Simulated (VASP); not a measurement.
# SnSe in VASP: vibrations by perturbation theory with PBE

Aim: the vibrations by perturbation theory of SnSe with PBE.

Everything below comes from runs of VASP 6.6.1. Logs are shortened: lines on timing, memory, paths and dates and some standing lists are left out, and cuts for length are marked.

## Step 1: The cell of the first run

The cell holds a sheet with vacuum, 2 atoms: a = 4.112 Å, b = 4.112 Å, c = 23.800 Å, α = 90.00°, β = 90.00°, γ = 90.00°.

## Step 2: Vibrations by perturbation theory, PBE

Contents of INCAR:

```
SYSTEM = SnSe
PREC = Accurate ; ENCUT = 520
EDIFF = 1E-8 ; ISMEAR = 0
SIGMA = 0.02 ; LREAL = .False.
LASPH = .True. ; NELM = 100
ALGO = Normal ; ISIF = 2
LWAVE = .False. ; LCHARG = .False.
LDIPOL = .True. ; IDIPOL = 3
DIPOL = 0.5 0.5 0.294 ; GGA = PE
NBANDS = 17 ; IBRION = 8
NSW = 1
```

Contents of KPOINTS:

```
Automatic mesh
0
Gamma
  10 10 1
  0 0 0
```

Contents of POSCAR:

```
SnSe
1.0
    4.1118054571      0.0000000000      0.0000000000
    0.0000000000      4.1118054571      0.0000000000
    0.0000000000      0.0000000000     23.8000000000
Sn Se
1 1
Direct
    0.5000000000      0.5000000000      0.2941176471
    0.0000000000      0.0000000000      0.2941176471
```

Potentials or basis: VASP PAW PBE potentials, release 64 (Sn_d, Se).

Command:

```bash
cat potpaw_PBE.64/Sn_d/POTCAR potpaw_PBE.64/Se/POTCAR > POTCAR
mpirun -np 1 vasp_std > vasp.out
```

OUTCAR:

```text
SYSTEM = SnSe
   PREC = Accurate
   ENCUT = 520
   EDIFF = 1E-8
   ISMEAR = 0
   LREAL = .False.
   LASPH = .True.
   NELM = 100
   ISIF = 2
   GGA = PE
   IBRION = 8
   NSW = 1

 ion  position               nearest neighbor table
   1  0.500  0.500  0.294-   2 2.91   2 2.91   2 2.91   2 2.91
   2  0.000  0.000  0.294-   1 2.91   1 2.91   1 2.91   1 2.91

  LATTYP: Found a simple tetragonal cell.
 ALAT       =     4.1118054571
 C/A-ratio  =     5.7882115894

  Lattice vectors:

 A1 = (   4.1118054571,   0.0000000000,   0.0000000000)
 A2 = (   0.0000000000,   4.1118054571,   0.0000000000)
 A3 = (   0.0000000000,   0.0000000000,  23.8000000000)

Analysis of symmetry for initial positions (statically):
=====================================================================
 Subroutine PRICEL returns:
 Original cell was already a primitive cell.

 Routine SETGRP: Setting up the symmetry group for a
 simple tetragonal supercell.

 Subroutine GETGRP returns: Found 16 space group operations
 (whereof  8 operations were pure point group operations)
 out of a pool of 16 trial point group operations.

The static configuration has the point symmetry C_4v.
 The point group associated with its full space group is D_4h.

Analysis of symmetry for dynamics (positions and initial velocities):
=====================================================================
 Subroutine PRICEL returns:
 Original cell was already a primitive cell.

 Routine SETGRP: Setting up the symmetry group for a
 simple tetragonal supercell.

 Subroutine GETGRP returns: Found 16 space group operations
 (whereof  8 operations were pure point group operations)
 out of a pool of 16 trial point group operations.

The dynamic configuration has the point symmetry C_4v.
 The point group associated with its full space group is D_4h.

 Subroutine INISYM returns: Found 16 space group operations
 (whereof  8 operations are pure point group operations),
 and found     1 'primitive' translations

----------------------------------------------------------------------------------------

                                     Primitive cell

  volume of cell :     402.3853

  direct lattice vectors                    reciprocal lattice vectors
     4.111805457  0.000000000  0.000000000     0.243202168  0.000000000  0.000000000
     0.000000000  4.111805457  0.000000000     0.000000000  0.243202168  0.000000000
     0.000000000  0.000000000 23.800000000     0.000000000  0.000000000  0.042016807

  length of vectors
     4.111805457  4.111805457 23.800000000     0.243202168  0.243202168  0.042016807

  position of ions in fractional coordinates (direct lattice)
     0.500000000  0.500000000  0.294117647
     0.000000000  0.000000000  0.294117647

  ion indices of the primitive-cell ions
   primitive index   ion index
                 1           1
                 2           2

----------------------------------------------------------------------------------------

 KPOINTS: Automatic mesh

Automatic generation of k-mesh.
 Grid dimensions read from file:
 generate k-points for:   10   10    1

 Generating k-lattice:

  Cartesian coordinates                     Fractional coordinates (reciprocal lattice)
     0.024320217  0.000000000  0.000000000     0.100000000  0.000000000  0.000000000
     0.000000000  0.024320217  0.000000000     0.000000000  0.100000000  0.000000000
     0.000000000  0.000000000  0.042016807     0.000000000  0.000000000  1.000000000

  Length of vectors
     0.024320217  0.024320217  0.042016807
[... 78 lines left out ...]
   IVDW    =     0    specifies the selected vdW correction
   LEPSILON=     F    determine dielectric tensor
   LRPA    =     F    only Hartree local field effects (RPA)
 non-spin polarized calculation
 Gauss-broadening in eV      SIGMA  =   0.02
  energy-cutoff  :      520.00
  volume of cell :      402.39
 maximum number of plane-waves:     10880
 NGX is ok and might be reduce to    32
   NGX = 15   NGY = 15   NGZ = 89

 dipolmoment           0.000000      0.000000     -0.000000 electrons x Angstroem

--------------------------------------- Ionic step        1  -------------------------------------------

 number of electron      19.9999998 magnetization

 dipolmoment           0.000000      0.000000      0.000000 electrons x Angstroem

 Free energy of the ion-electron system (eV)
  ---------------------------------------------------
  ext. energy  EPLUGINS =         0.00000000
  ---------------------------------------------------
  free energy    TOTEN  =        -7.41749995 eV

  energy without entropy =       -7.41746594  energy(sigma->0) =       -7.41748295

 E-fermi :  -2.6647     XC(G=0):  -1.8138

 val. band max:       -2.6971375131   @ k =   0.5000   0.0000   0.0000
 cond. band min:      -2.6287260864   @ k =   0.5000   0.1000   0.0000
 fundamental gap:      0.0684114267
 Fermi energy:        -2.6647147672

 k-point     1 :       0.0000    0.0000    0.0000
  band No.  band energies     occupation
      1     -24.6866      2.00000
      2     -24.6155      2.00000
      3     -24.6155      2.00000
      4     -24.4954      2.00000
      5     -24.4842      2.00000
      6     -15.7973      2.00000
[... 399 lines left out ...]
      6     -14.7959      2.00000
[... 9 lines left out ...]
     16       4.3901      0.00000
     17       4.6091      0.00000

------------------------ aborting loop because EDIFF is reached ----------------------------------------

 vacuum level on the upper side and lower side of the slab       (xc-potential included)        -0.008        -0.009

  FORCE on cell =-STRESS in cart. coord.  units (eV):
  Direction    XX          YY          ZZ          XY          YZ          ZX
  --------------------------------------------------------------------------------------
  -------------------------------------------------------------------------------------
  Total        0.0082069      0.0082069     -0.0108138      0.0000000      0.0000000      0.0000000
  in kB        0.0326774      0.0326774     -0.0430574      0.0000000      0.0000000      0.0000000
  external PRESSURE =       0.0074325 kB  Pullay stress =       0.0000000 kB

 VOLUME and BASIS-vectors are now :
 -----------------------------------------------------------------------------
  energy-cutoff  :      520.00
  volume of cell :      402.39
      direct lattice vectors                 reciprocal lattice vectors
     4.111805457  0.000000000  0.000000000     0.243202168  0.000000000  0.000000000
     0.000000000  4.111805457  0.000000000     0.000000000  0.243202168  0.000000000
     0.000000000  0.000000000 23.800000000     0.000000000  0.000000000  0.042016807

 POSITION                                       TOTAL-FORCE (eV/Angst)
 -----------------------------------------------------------------------------------
      2.05590      2.05590      7.00000         0.000000      0.000000     -0.000000
      0.00000      0.00000      7.00000         0.000000      0.000000      0.000000
 -----------------------------------------------------------------------------------
    total drift:                                0.000000     -0.000000      0.000090

  FREE ENERGIE OF THE ION-ELECTRON SYSTEM (eV)
  ---------------------------------------------------
  free  energy   TOTEN  =        -7.4174999517 eV

  energy  without entropy=       -7.4174659415  energy(sigma->0) =       -7.41748295

[... ionic steps 2 to 3 ...]

--------------------------------------- Ionic step        4  -------------------------------------------

------------------------ aborting loop because EDIFF is reached ----------------------------------------
[... 11 lines left out ...]
[... ionic steps 8 to 8 ...]

--------------------------------------- Ionic step        9  -------------------------------------------

 Free energy of the ion-electron system (eV)
  ---------------------------------------------------
  ---------------------------------------------------
  free energy    TOTEN  =        -0.09927735 eV

  energy without entropy =       -0.09927735

------------------------ aborting loop because EDIFF is reached ----------------------------------------

 INTERNAL STRAIN TENSOR  FOR ION    2  DIRECTION 3   (eV/Angst):
 -----------------------------------------------------------------------------
    -3.00337  0.00000  0.00000
     0.00000 -3.00337  0.00000
    -0.00000  0.00000 -3.02065

 INTERNAL STRAIN TENSOR FOR ION    2 for displacements in x,y,z  (eV/Angst):
          X           Y           Z          XY          YZ          ZX
  --------------------------------------------------------------------------------
  x     0.00000     0.00000     0.00000     0.00000     0.00000     0.00000
  y     0.00000     0.00000     0.00000     0.00000     0.00000     0.00000
  z    -0.00000    -0.00000     0.00000     0.00000     0.00000     0.00000

 SECOND DERIVATIVES (NOT SYMMETRIZED)
 ------------------------------------
               1X          1Y          1Z          2X          2Y          2Z
  1X     1.364417    0.000000    0.000000   -1.364417    0.000000    0.000000
  1Y     0.000000    1.364417    0.000000    0.000000   -1.364417    0.000000
  1Z     0.000000    0.000000    4.697296    0.000000   -0.000000   -4.697296
  2X    -1.324332    0.000000    0.000000    1.324332    0.000000    0.000000
  2Y     0.000000   -1.324332    0.000000    0.000000    1.324332    0.000000
  2Z    -0.000000    0.000000   -0.358455    0.000000    0.000000    0.358455

 Eigenvectors and eigenvalues of the dynamical matrix
 ----------------------------------------------------

   1 f  =    1.514572 THz     9.516338 2PiTHz   50.520691 cm-1     6.263765 meV
             X         Y         Z           dx          dy          dz
      2.055903  2.055903  7.000000    -0.000000    0.000000   -0.470595
      0.000000  0.000000  7.000000     0.000000    0.000000   -0.882349
[... 21 lines left out ...]
   6 f/i=    3.615830 THz    22.718928 2PiTHz  120.611098 cm-1    14.953864 meV
             X         Y         Z           dx          dy          dz
      2.055903  2.055903  7.000000    -0.000000    0.000000   -0.882349
      0.000000  0.000000  7.000000     0.000000    0.000000    0.470595

--------------------------------------------------------------------------------------------------------

 ELASTIC MODULI CONTR FROM IONIC RELAXATION (kBar)
 Direction    XX          YY          ZZ          XY          YZ          ZX
 --------------------------------------------------------------------------------
 XX          -0.0000     -0.0000      0.0000      0.0000      0.0000      0.0000
 YY          -0.0000     -0.0000      0.0000      0.0000      0.0000      0.0000
 ZZ           0.0000      0.0000      0.0000      0.0000      0.0000      0.0000
 XY           0.0000      0.0000      0.0000      0.0000      0.0000      0.0000
 YZ           0.0000      0.0000      0.0000      0.0000      0.0000      0.0000
 ZX           0.0000      0.0000      0.0000      0.0000      0.0000      0.0000
 --------------------------------------------------------------------------------

 vacuum level on the upper side and lower side of the slab         1.292         1.292
```

Wall time 48 min (1 thread of Intel Xeon 8259CL, shared host); peak memory 0.99 GiB.

Results:

* Highest phonon frequency at Γ, LO-TO splitting left out: 51 cm⁻¹
* Most unstable mode: 121i cm⁻¹

Phonon frequencies in cm⁻¹ (negative: imaginary):
```
              q point          frequencies
(0.000, 0.000, 0.000)  -121 -88 -88 1 1 51
```

Caveat: some modes are imaginary; spin-orbit coupling is left out, which moves the levels of the heavy elements.

Refining the calculation:

A setting needs another look in the VASP run above. The input combines linear response with the dipole correction (LDIPOL). VASP 6.6.1 accepts that, but its response along the slab's normal is then wrong, which can show as a false mode. The response step should run without the correction, or use finite differences.

The run was repeated with LDIPOL, IDIPOL and DIPOL removed from the response step, and nothing else changed.

|  | first run | second run |
| --- | --- | --- |
| lowest mode of the calculated cell (cm⁻¹) | -121 | -98 |
| highest mode of the calculated cell (cm⁻¹) | 51 | 1 |

A negative frequency stands for an imaginary one. With the change the highest mode falls by 50 cm⁻¹ (98 %) and the lowest mode rises by 23 cm⁻¹. As far as this setting goes, the second run's values are the better ones. The other settings and the input cell are as before, and weren't tested.

Both runs used VASP 6.6.1, the later one in a build with local bug fixes that don't change this comparison. The second took 20 min on one core of an Intel Xeon 6975P-C, on a shared host.
